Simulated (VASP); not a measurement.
Input of a VASP 6.6.1 run:

The input INCAR:

```
SYSTEM = GaSb2
PREC = Accurate
ENCUT = 600
EDIFF = 1E-6
ISMEAR = 0
SIGMA = 0.1
LREAL = .FALSE.
LASPH = .TRUE.
NELM = 100
ALGO = Normal
ISIF = 3
LWAVE = .FALSE.
LCHARG = .FALSE.
GGA = PE
IBRION = 2
NSW = 90
EDIFFG = -0.04
```

Contents of KPOINTS:

```
Automatic mesh
0
G
  6 6 1
  0 0 0
```

POSCAR

```
GaSb2
1.0
    3.2810659900      0.0000000000      0.0000000000
   -1.6405329900      2.8414865000      0.0000000000
    0.0000000000      0.0000000000     22.5216969200
Ga Sb
2 4
Direct
    0.0000000000      0.0000000000      0.0000000000
    0.0000000000      0.0000000000      0.5000000000
    0.3333333300      0.6666666700      0.9363430100
    0.3333333300      0.6666666700      0.5636569900
    0.6666666700      0.3333333300      0.0636569900
    0.6666666700      0.3333333300      0.4363430100
```

Potentials or basis: VASP PAW PBE potentials, release 64 (Ga_d, Sb).

The run is started by

```sh
$ cat potpaw_PBE.64/Ga_d/POTCAR potpaw_PBE.64/Sb/POTCAR > POTCAR
$ mpirun -np 1 vasp_std > vasp.out
```

(1) Estimate the space group after relaxing (to 0.1 Å).

(2) Estimate the relaxed cell.

## Answers

(1) P6_3/mmc (No. 194).

(2) a = 3.400 Å, b = 3.400 Å, c = 28.286 Å, α = 90.00°, β = 90.00°, γ = 120.00°.

Caveat: the k points lie up to 0.36 Å⁻¹ apart in the final cell; the highest band isn't always empty, so the run may have too few bands; there is no dipole correction, which matters where the two faces differ; the relaxation moved the vacuum too, so the length across it says nothing of the material.

Cost: the PBE cell relaxation behind this (6 atoms in its input) took 5.8 min (wall time) on one MPI rank of AMD EPYC 9R45 (Zen 5). The host was shared with other jobs, which can slow a run.

A second look at the settings:

The output of the VASP run above holds a warning:

```
Your highest band is occupied at some k-points! Unless you are
performing a calculation for an insulator or semiconductor, without
unoccupied bands, you have included TOO FEW BANDS!! Please increase
the parameter NBANDS in file INCAR to ensure that the highest band
is unoccupied at all k-points. It is always recommended to include
a few unoccupied bands to accelerate the convergence of
molecular-dynamics runs (even for insulators or semiconductors),
since the presence of unoccupied bands improves wavefunction
prediction and helps to suppress 'band-crossings'.
```

With 27 bands the highest one wasn't always empty. A run without an empty band can't tell whether further states should be occupied, and if they should, its results are off.

The run was repeated with this line in the INCAR, all else as before:

```
NBANDS = 38
```

The warning no longer appears.

|  | first run | second run |
| --- | --- | --- |
| energy per atom, σ → 0 (eV) | -3.5152 | -3.5247 |
| relaxed length of the first cell vector (Å) | 3.400 | 3.393 |
| relaxed length of the third cell vector (Å) | 28.286 | 28.335 |

With the change the energy per atom falls by 0.0095 eV. As far as this setting goes, the second run's values are the better ones. But the second run ends far from its input cell, whose plane waves it kept, so it should be relaxed again from there. The other settings and the input cell are as before, and weren't tested.

Both runs used VASP 6.6.1, the later one in a build with local bug fixes that don't change this comparison. The second took 18 min on one core of an Intel Xeon Platinum 8259CL, on a shared host.
